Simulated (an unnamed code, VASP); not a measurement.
# TiTeSe in two plane-wave programs

Wanted: the spread between two codes on one cell, functional and k mesh. The structure shown is the start of the unnamed-code relaxation below; VASP solves that cell, so the two are compared at the walk's first step.

Calculated with the unnamed code; plane waves, with VASP 6.6.1 beside it; single point at PBEsol.

**1. The starting structure**

The cell holds 3 atoms: 1 Ti, 1 Se and 1 Te. Cell: a = 3.500 Å, b = 3.500 Å, c = 30.000 Å, α = 90.0°, β = 90.0°, γ = 120.0°. Vacuum lies along c. The height across the vacuum is the one that the program set for its solve, not the one typed.

**2. The unnamed code: relaxation, PBEsol**

The unnamed code runs on its PAW soft_1 files.

The two programs are compared at the cell with which this relaxation starts, whose forces are those of its first step.

Input file input.yaml:

```yaml
crystal:
  lattice:
    - [3.5, 0.0, 0.0]
    - [-1.75, 3.03109, 0.0]
    - [0.0, 0.0, 20.0]
  atoms:
    - { symbol: Ti, position: [0.0, 0.0, 0.5] }
    - { symbol: Se, position: [0.333333, 0.666667, 0.575] }
    - { symbol: Te, position: [0.666667, 0.333333, 0.42] }
  periodic: [true, true, false]
kpoints:
  mp_grid: { grid: [6, 6, 1] }
hamiltonian:
  xc: pbesol
  pseudopotentials: { kind: paw, paw: { folder: soft_1 }, xc_functional: pbe }
scf:
  occupations: { method: gaussian, width: 0.1 }
output:
  forces: true
  stress: true
  eigenvalues: true
relax:
  adjacent_minimum: "off"
  f_tol: 0.05
  max_steps: 80
  cell: { stress_2d_tol: 0.02 }
```

Started as:

```sh
$ dft run input.yaml --threads 4 --pin off --max-ram 16384MiB --backend cpu --events-out ev --progress --plain --runs-dir out
```

Some long numbers in the logs are rounded to 6 decimals here.

The log of the run:

```text
Warning: crystal.periodic: the lattice vector that does not repeat stood 0.000° off the slab's normal, 20.000 Å along it as the deck builds it. The run solves the slab on a vector along the normal, 30.000 Å long, with every atom where it was (on the deck's vector they left 16.90 Å outside them, and the widest stretch free of ions among them is 1.60 Å). A fractional position that the run reports is one of the run's ce [...]
Warning: the atoms were moved onto the symmetric positions of the space group found under crystal.symmetry.tolerance 1.0e-5 (fractional; no operation is sought that the atoms, as they stand in a round, miss by more than twice it, and no atom is moved by as much as it), and the run uses the moved positions. Before a round's move an operation carried an atom to 3.50e-6 Å from where it should land, the largest such dist [...]
The last accepted step is kept in <dir> (removed where the run ends without a failure and the disk answers)
[...]
preconditioner: auto → LDOS  [insulator: Δε(μ)=0.124 eV  Ē_g=6.815 eV  σ=0.100 eV  W_gap=0.52  n_scr=18 (ndim 8)  ℏωp=8.1 eV  f_vac=0.760  D(μ)=1.72/eV (n_scr^D=8)  ε∞_Penn≈2.4  β→1.0]
SCF iter   2: F=—  HF=-14802.423900 eV  |F-HF|=—  |Δ(HF+E_count)|=   2.02e-4  Δρ=2.97e-4  dr2=1.18e-3  ethr=6.03e-6  ⟨swp⟩=3.6  Hψ=337  notcnv=0
SCF iter   3: F=—  HF=-14802.423830 eV  |F-HF|=—  |Δ(HF+E_count)|=   7.00e-5  Δρ=1.13e-4  dr2=4.36e-4  ethr=2.68e-6  ⟨swp⟩=2.7  Hψ=320  notcnv=0
SCF iter   4: F=—  HF=-14802.423790 eV  |F-HF|=—  |Δ(HF+E_count)|=   4.02e-5  Δρ=4.40e-5  dr2=1.18e-5  ethr=9.92e-7  ⟨swp⟩=2.9  Hψ=251  notcnv=0
SCF iter   5: F=—  HF=-14802.423857 eV  |F-HF|=—  |Δ(HF+E_count)|=   6.73e-5  Δρ=1.05e-5  dr2=1.97e-6  ethr=2.68e-8  ⟨swp⟩=3.4  Hψ=330  notcnv=0
SCF iter   6: F=-14802.423858 eV  HF=-14802.423858 eV  |F-HF|=2.00e-7  |Δ(HF+E_count)|=   9.81e-7  Δρ=3.06e-6  dr2=3.19e-8  ethr=6.82e-10  ⟨swp⟩=9.4  Hψ=1151  notcnv=0
SCF 5 converged in 6 iterations: F = -14802.423858 eV  dr2 = 3.19e-8
relax step   5: F+E_penalty+E_count = -14802.42385830 eV  Δ(F+E_penalty+E_count) = -2.699e-3 eV  max|allowed force component| = 1.998e-2 eV/Å  Δτ_max = 0.0238 Å  P = +0.032 N/m  Ω = 335.479 Å³  energy of the carried Pulay correction = -7.059e-4 eV  fix = [c, alpha, beta]  reactions: c +0.000 N/m  (6 SCF iters, dr2 threshold 3.00e-7 eV, accepted)
[...]
relax step   6: F+E_penalty+E_count = -14802.42389979 eV  Δ(F+E_penalty+E_count) = -4.150e-5 eV  max|allowed force component| = 1.500e-3 eV/Å  Δτ_max = 0.0032 Å  P = +0.004 N/m  Ω = 336.026 Å³  energy of the carried Pulay correction = -7.277e-4 eV  fix = [c, alpha, beta]  reactions: c +0.000 N/m  (7 SCF iters, dr2 threshold 1.53e-9 eV, accepted)
[...]
relax step   7: F+E_penalty+E_count = -14802.42452178 eV  Δ(F+E_penalty+E_count) = -6.220e-4 eV  max|allowed force component| = 1.507e-3 eV/Å  Δτ_max = 0.0000 Å  P = -0.001 N/m  Ω = 336.026 Å³  fix = [c, alpha, beta]  reactions: c -0.000 N/m  stress off target by 1.50e-3 N/m on what of the cell is left free  SCF on the basis re-selected at this cell (its energy is not comparable with the rows above)  (9 SCF iters)
basis re-selected at this cell: Δ(F+E_penalty+E_count) = -6.220e-4 eV, ΔP = -0.006 N/m vs the last step (what re-selecting the basis moved, of the pressure what is left beyond the Pulay correction that the steps carried, after the strain that the cell walked since its last selection, with what the two solves' SCF thresholds leave and, on support functions, any second-order correction that the steps lacked; it is no measure of the basis error at this ecutwfc). The dense FFT grid was sized anew with the basis: this SCF ran on 25×25×216 points, the steps before it on 24×24×216, so part of this shift can come from that change (see relax.cell in the input reference). [rest of the remark cut]
SCF converged after 9 iterations
Free energy (F): -14802.424522 eV
Harris-Foulkes:  -14802.424522 eV  (|F-HF|=1.89e-10)
Internal energy: -14802.416256 eV  (E = F + TS)
E sigma→0 (E₀):  -14802.420389 eV
Entropy (-TS):   -0.008266 eV (-2.755 meV/atom)
Fermi energy:    -5.016958 eV
--- Per-component energies (eV) ---
  E_band       = -1452.516821
  E_kinetic    = 564.104854
  E_local      = -95957.554258  (includes V_loc(G=0)·N_el)
  E_nonlocal   = -222.607954
  E_hartree    = 47629.956311
  E_xc         = -321.732899
  E_vxc        = -337.689476  (∫ρ·V_xc dr)
  E_paw        = -7697.006114  (= ΣΔE_a)
  E_vpaw       = -758.682240  (= ΣTr[D̂ρ^β])
  E_aug_tail   = -0.000367  (compensation charges beyond the density's cutoff)
  E_ewald      = 41200.901523
  E_core_change = 1.522648  (= ΣΔE_core)
  E_smearing   = -0.008266  (= −TS)
  E_closure    = -0.000000  (closes the sum)
  Σ components = -14802.424522   (vs F -14802.424522, Δ=0.00e0)
--- Forces (eV/Å), atoms counted from 1 ---
  atom   1  Ti    -0.00000000     0.00000000    -0.00150701
  atom   2  Se     0.00000000     0.00000000     0.00107285
  atom   3  Te    -0.00000000     0.00000000     0.00043410
  max |Σ_I F_I| component: 5.56e-8 eV/Å
--- 2D stress c σ (N/m, compression-positive) ---
       -0.001498       0.000000       0.000000
       -0.000000      -0.001498      -0.000000
        0.000000      -0.000000      -0.000000
  P = ½ c Tr σ = -0.0015 N/m
--- Band table (eV; the first three rows and the last of 7) ---
  k-point 0: bands = ["-62.2209", "-52.4408", "-52.4408", "-52.4318", "-52.4318", "-52.4288", "-41.3567", "-41.3567", "-41.2943", "-41.2943", "-41.2730", "-38.5696", "-38.5661", "-38.5661", "-18.5151", "-16.8241", "-9.5983", "-7.2074", "-7.2074", "-6.7129", "-4.5658", "-4.5658", "-4.1427", "-3.8417", "-3.8417", "-1.3105", "-1.3105"]
  k-point 1: bands = ["-62.2194", "-52.4407", "-52.4406", "-52.4318", "-52.4317", "-52.4287", "-41.3569", "-41.3526", "-41.2962", "-41.2949", "-41.2710", "-38.5862", "-38.5704", "-38.5637", "-18.2882", "-16.5643", "-9.2468", "-8.1080", "-7.1833", "-6.3707", "-6.0378", "-5.1749", "-4.4917", "-3.5836", "-3.4614", "-2.3960", "-1.6196"]
  k-point 2: bands = ["-62.2166", "-52.4403", "-52.4402", "-52.4319", "-52.4314", "-52.4283", "-41.3574", "-41.3442", "-41.2999", "-41.2962", "-41.2667", "-38.6260", "-38.5788", "-38.5520", "-17.8010", "-15.8742", "-9.2873", "-8.7021", "-8.1530", "-7.2670", "-6.5181", "-5.6034", "-4.9079", "-3.5553", "-3.5086", "-2.1121", "-1.7033"]
  k-point 6: bands = ["-62.2145", "-52.4403", "-52.4397", "-52.4318", "-52.4315", "-52.4280", "-41.3491", "-41.3463", "-41.3006", "-41.2991", "-41.2641", "-38.6219", "-38.6188", "-38.5434", "-17.4202", "-15.1079", "-9.1399", "-9.1045", "-8.9404", "-7.8978", "-7.2972", "-7.0542", "-3.9157", "-3.7201", "-3.7184", "-2.4853", "-1.8663"]
--- Relaxed structure (6 steps of the walk, 6 accepted, 1 SCFs on fresh bases) ---
  F+E_penalty+E_count = -14802.42452178 eV   max|allowed force component| = 1.507e-3 eV/Å   (the final SCF, on the basis selected at the relaxed cell)
  cell:  # Å, volume = 336.0259 Å³
    - [3.596337, 0.0, 0]
    - [-1.798169, 3.114519, 0]
    - [0, 0, 30.0]
  atoms:
    - { symbol: Ti, position: [4.0412957531228426e-18, 0, 0.337011] }
    - { symbol: Se, position: [0.333333, 0.666667, 0.383855] }
    - { symbol: Te, position: [0.666667, 0.333333, 0.275800] }
```

Elapsed: 12 s, on 4 threads of Arm Neoverse V2, shared host; peak memory 0.65 GiB.

In the SCF lines HF is the Harris–Foulkes energy and dr2 the Hartree energy of the density residual, in eV; the loop may stop once dr2 is under the threshold and the program's other checks hold. Hψ counts applications of the Hamiltonian.

**3. VASP: single point, PBEsol, start cell, pair 1**

The same cell, functional, mesh and smearing now go to VASP, with its own data sets.

Lines of VASP's logs that name or quote its potential files are left out.

Input file INCAR:

```
SYSTEM = TiTeSe
PREC = Accurate
ENCUT = 400
EDIFF = 1E-06
NELM = 120
ISMEAR = 0
SIGMA = 0.1
LREAL = .FALSE.
ALGO = Normal
GGA = PS
NBANDS = 18
LASPH = .TRUE.
LORBIT = 11
LWAVE = .FALSE.
LCHARG = .FALSE.
ISIF = 2
LDIPOL = .TRUE.
IDIPOL = 3
DIPOL = 0.5 0.5 0.332
LVHAR = .TRUE.
GGA_COMPAT = .FALSE.
NELMDL = -8
KPAR = 2
```

Input file POSCAR:

```
TiTeSe
1.0
    3.5000010000      0.0000000000      0.0000000000
   -1.7500000000      3.0310890000      0.0000000000
    0.0000000000      0.0000000000     30.0000000000
Ti Se Te
1 1 1
Direct
    0.0000000000      0.0000000000      0.3333333333
    0.3333332381      0.6666666667      0.3833333333
    0.6666664762      0.3333333333      0.2800000000
```

Input file KPOINTS:

```
Automatic mesh
0
Gamma
6 6 1
0 0 0
```

PAW data sets: Ti_sv, Se and Te (PBE family, release 64).

Started as:

```sh
$ mpirun -np 2 vasp_std
```

The log of the run:

```text
[banner, memory and clock lines left out]
running    2 mpi-ranks, on    1 nodes
 distrk:  each k-point on    1 cores,    2 groups
 distr:  one band on    1 cores,    1 groups

 POSCAR found type information on POSCAR TiSeTe
 POSCAR found :  3 types and       3 ions
|                                                                             |
|               ----> ADVICE to this user running VASP <----                  |
|                                                                             |
|     You enforced a specific xc type in the INCAR file but a different       |
|     [... a line on the potential file left out ...]
|     I HOPE YOU KNOW WHAT YOU ARE DOING!                                     |
|                                                                             |

 LDA part: xc-table for (Slater+PW92), standard interpolation
 POSCAR, INCAR and KPOINTS ok, starting setup
 FFT: planning ... GRIDC
 FFT: planning ... GRID_SOFT
 FFT: planning ... GRID
 WAVECAR not read
 entering main loop
       N       E                     dE             d eps       ncg     rms          rms(c)
DAV:   1     0.151895218095E+03    0.15190E+03   -0.94981E+03   316   0.817E+02
DAV:   2     0.386629830170E+00   -0.15151E+03   -0.14899E+03   354   0.226E+02
DAV:   3    -0.190961024904E+02   -0.19483E+02   -0.19407E+02   452   0.730E+01
DAV:   4    -0.201073354289E+02   -0.10112E+01   -0.10067E+01   352   0.161E+01
DAV:   5    -0.201836137155E+02   -0.76278E-01   -0.76258E-01   396   0.361E+00
DAV:   6    -0.201841284073E+02   -0.51469E-03   -0.51468E-03   356   0.392E-01
DAV:   7    -0.201841431358E+02   -0.14729E-04   -0.14728E-04   390   0.582E-02
DAV:   8    -0.201841432382E+02   -0.10243E-06   -0.10253E-06   358   0.574E-03    0.138E+01
DAV:   9    -0.189860671870E+02    0.11981E+01   -0.20767E+01   318   0.389E+01    0.948E+00
DAV:  10    -0.185127682238E+02    0.47330E+00   -0.18718E+01   340   0.314E+01    0.600E+00
DAV:  11    -0.180219715473E+02    0.49080E+00   -0.16992E+00   314   0.116E+01    0.159E+00
DAV:  12    -0.180174747561E+02    0.44968E-02   -0.31543E-01   370   0.382E+00    0.112E+00
DAV:  13    -0.180081732614E+02    0.93015E-02   -0.50269E-02   300   0.202E+00    0.471E-01
DAV:  14    -0.180073948380E+02    0.77842E-03   -0.41873E-03   324   0.446E-01    0.138E-01
[...]
DAV:  21    -0.180081811404E+02   -0.81569E-04   -0.62452E-06   286   0.981E-03    0.768E-03
DAV:  22    -0.180082115862E+02   -0.30446E-04   -0.11694E-06   266   0.515E-03    0.504E-03
DAV:  23    -0.180082344318E+02   -0.22846E-04   -0.15084E-06   256   0.816E-03    0.189E-03
DAV:  24    -0.180082441400E+02   -0.97082E-05   -0.28704E-07   236   0.324E-03    0.178E-03
DAV:  25    -0.180082509736E+02   -0.68336E-05   -0.16404E-07   238   0.202E-03    0.829E-04
DAV:  26    -0.180082546437E+02   -0.36701E-05   -0.80065E-08   216   0.122E-03    0.489E-04
DAV:  27    -0.180082575505E+02   -0.29068E-05   -0.61444E-08   216   0.987E-04    0.330E-04
DAV:  28    -0.180082584730E+02   -0.92248E-06   -0.10313E-08   196   0.431E-04
   1 F= -.18008258E+02 E0= -.18004793E+02  d E =-.693125E-02
```

Parts of OUTCAR (step 3):

```text
ion  position               nearest neighbor table
   1  0.000  0.000  0.333-   2 2.52   2 2.52   2 2.52   3 2.58   3 2.58   3 2.58
   2  0.333  0.667  0.383-   1 2.52   1 2.52   1 2.52
   3  0.667  0.333  0.280-   1 2.58   1 2.58   1 2.58

  LATTYP: Found a hexagonal cell.
 ALAT       =     3.5000010000
 C/A-ratio  =     8.5714261224

 Subroutine GETGRP returns: Found  6 space group operations
 (whereof  6 operations were pure point group operations)

The static configuration has the point symmetry C_3v.

 Found      7 irreducible k-points:

   k-points           NKPTS =      7   k-points in BZ     NKDIM =      7   number of bands    NBANDS=     18

   dimension x,y,z NGX =    24 NGY =   24 NGZ =  196
   dimension x,y,z NGXF=    48 NGYF=   48 NGZF=  392

   ENCUT  =  400.0 eV  29.40 Ry    5.42 a.u.   5.71  5.71 48.92*2*pi/ulx,y,z

   NELECT =      24.0000    total number of electrons

 k-points in reciprocal lattice and weights: Automatic mesh
   0.00000000  0.00000000  0.00000000       0.028
   0.16666667  0.00000000  0.00000000       0.167
   0.33333333  0.00000000  0.00000000       0.167
   0.50000000 -0.00000000  0.00000000       0.083
   0.16666667  0.16666667  0.00000000       0.167
   0.33333333  0.16666667  0.00000000       0.333
   0.33333333  0.33333333  0.00000000       0.056

 dipolmoment           0.000000      0.000000      0.023857 electrons x Angstroem

 average (electrostatic) potential at core
       1 -83.5815       2 -60.4029       3 -96.4216

 E-fermi :  -2.7106

 k-point     1 :       0.0000    0.0000    0.0000
  band No.  band energies     occupation
    ...
      6     -14.8020      2.00000
      7      -7.4591      2.00000
      8      -4.7168      2.00000
      9      -4.7168      2.00000
     10      -4.1057      2.00000
     11      -2.1518      0.00000
     12      -2.1518      0.00000
     13      -1.8593      0.00000
     14      -1.4233      0.00000
     15      -1.4233      0.00000
    ...

 k-point     2 :       0.1667    0.0000    0.0000
  band No.  band energies     occupation
    ...
      8      -5.7408      2.00000
      9      -4.6458      2.00000
     10      -4.0352      2.00000
     11      -3.4636      2.00000
     12      -2.9353      1.99852
     13      -2.1373      0.00000
     14      -1.0515      0.00000
     15      -0.8934      0.00000
     16       0.4038      0.00000
     17       1.3539      0.00000
    ...

 k-point     3 :       0.3333    0.0000    0.0000
  band No.  band energies     occupation
    ...
      8      -6.5078      2.00000
      9      -5.9390      2.00000
     10      -4.7242      2.00000
     11      -3.9724      2.00000
     12      -3.4106      2.00000
     13      -2.5911      0.09116
     14      -0.9494      0.00000
     15      -0.8028      0.00000
     16       0.6768      0.00000
     17       1.2494      0.00000
    ...

  Total        3.8431664      3.8431645      4.5692868      0.0000006     -0.0000000      0.0000000
  in kB       19.3469123     19.3469024     23.0022804      0.0000032     -0.0000000      0.0000000
  external PRESSURE =      20.5653650 kB  Pullay stress =       0.0000000 kB

  energy-cutoff  :      400.00
  volume of cell :      318.26
      direct lattice vectors                 reciprocal lattice vectors
     3.500001000  0.000000000  0.000000000     0.285714204  0.164957168  0.000000000
    -1.750000000  3.031089000  0.000000000     0.000000000  0.329914430  0.000000000
     0.000000000  0.000000000 30.000000000     0.000000000  0.000000000  0.033333333

 POSITION                                       TOTAL-FORCE (eV/Angst)
 -----------------------------------------------------------------------------------
      0.00000      0.00000     10.00000         0.000000      0.000000      2.620142
     -0.00000      2.02073     11.50000        -0.000000     -0.000000      0.152092
      1.75000      1.01036      8.40000        -0.000000      0.000000     -2.772234
 -----------------------------------------------------------------------------------
    total drift:                                0.000277      0.000004      0.000512

  FREE ENERGIE OF THE ION-ELECTRON SYSTEM (eV)
  ---------------------------------------------------
  free  energy   TOTEN  =       -18.0082584730 eV

  energy  without entropy=      -18.0013272199  energy(sigma->0) =      -18.00479285

 vacuum level on the upper side and lower side of the slab         2.658         2.251

 total charge
# of ion       s       p       d       tot
------------------------------------------
    1        2.193   6.194   1.978  10.366
    2        1.472   2.368   0.036   3.877
    3        1.386   2.107   0.056   3.549
--------------------------------------------------
tot          5.052  10.669   2.071  17.792

[... 3 further parts left out ...]
```

This run has no spin polarisation, so a moment on Ti, if there is one, isn't seen.

**4. Differences**

Known differences besides the potentials themselves: the unnamed code cuts the interaction across the vacuum, VASP repeats the sheet with a dipole correction; the data sets hold 44 valence electrons in the unnamed code (on its PAW soft_1 files) and 24 in VASP; the unnamed code makes its cores anew for this functional, VASP keeps those of its PBE data sets; the unnamed code takes its cutoff from its data sets, VASP runs at 400 eV. Total energies have different zeros and are not compared.

Forces (eV/Å; atoms numbered as in POSCAR):

| atom | unnamed code x, y, z | VASP x, y, z |
| --- | --- | --- |
| Ti1 | 0.000, 0.000, 2.620 | 0.000, 0.000, 2.620 |
| Se2 | 0.000, 0.000, 0.121 | 0.000, 0.000, 0.152 |
| Te3 | 0.000, 0.000, -2.741 | 0.000, 0.000, -2.772 |

The forces differ by 15 meV/Å r.m.s., which is 1.2 % of the r.m.s. force of 1.273 eV/Å (both taken over all components). With vacuum in the cell, a pressure given here is an average over mostly empty space and none of the material.

**5. The unnamed code: relaxation, PBEsol**

The two programs are compared at the cell with which this relaxation starts, whose forces are those of its first step.

The structure compared here is the start of the unnamed-code relaxation; VASP solves that cell, so the two are compared at the walk's first step.

Input file input.yaml:

```yaml
crystal:
  lattice:
    - [3.5704237384, 0.0, 0.0]
    - [-1.7852118692, 3.0920776597, 0.0]
    - [0.0, 0.0, 30.0]
  atoms:
    - { symbol: Ti, position: [0.0, 0.0, 0.3369619058] }
    - { symbol: Se, position: [0.3333333333, 0.6666666667, 0.3845213218] }
    - { symbol: Te, position: [0.6666666667, 0.3333333333, 0.275183439] }
  periodic: [true, true, false]
kpoints:
  mp_grid: { grid: [15, 15, 1] }
hamiltonian:
  xc: pbesol
  pseudopotentials: { kind: paw, paw: { folder: soft_1 }, xc_functional: pbe }
scf:
  occupations: { method: methfessel_paxton, width: 0.2 }
output:
  forces: true
  stress: true
  eigenvalues: true
  write_density: true
  write_potential: true
  elf: true
  volumetric_format: npy
relax:
  adjacent_minimum: "off"
  f_tol: 0.001
  max_steps: 60
  cell: { stress_2d_tol: 0.002 }
```

Started as:

```sh
$ dft run input.yaml --threads 4 --pin off --max-ram 16384MiB --backend cpu --events-out ev --progress --plain --runs-dir out
```

The log of the run:

```text
[...]
Crystal: 3 atoms, lattice volume = 331.201 Å³
Basis set: ecut = 420 eV, 6383 PW (Γ), exchange–correlation on 48×48×432 points (8 copies of the dense FFT grid, shifted against one another)
Bands: 27, of which v1, the nominal top of the filled ones, is band 22 counted from 1 (21 counted from 0)
Symmetry: 6 space group operations
[...]
k-points: 27 of 225 (time reversal used)
[...]
--- Relaxed structure (3 steps of the walk, 3 accepted, 1 SCFs on fresh bases) ---
[...]
cell:  # Å, volume = 331.1274 Å³
    - [3.570028, 0, 0]
    - [-1.785014, 3.091735, 0]
    - [0, 0, 30.0]
  atoms:
    - { symbol: Ti, position: [0, 0, 0.336955] }
    - { symbol: Se, position: [0.333333, 0.666667, 0.384534] }
    - { symbol: Te, position: [0.666667, 0.333333, 0.275178] }
[key lines of the parts left out:]
SCF converged after 10 iterations
Free energy (F): -14802.438660 eV
Fermi energy:    -4.886595 eV
P = ½ c Tr σ = -0.0010 N/m
```

Run time: 27 s. Hardware: 4 threads of Arm Neoverse V2, shared host; peak memory 0.75 GiB.

(Part 1 of 2 ends here.)

[Lines on the potential files, build, host, timing and source positions are cut from VASP's logs without a mark.]

[Logs are printed without paths, hosts, clocks, repeated set-up lines and the standing remarks that a program may print on its own settings, such as how far it seeks lower states.]

[Hosts, paths, dates, database ids (printed as entryN), source tags and the programs' standing remarks are cut or masked in the printed files.]
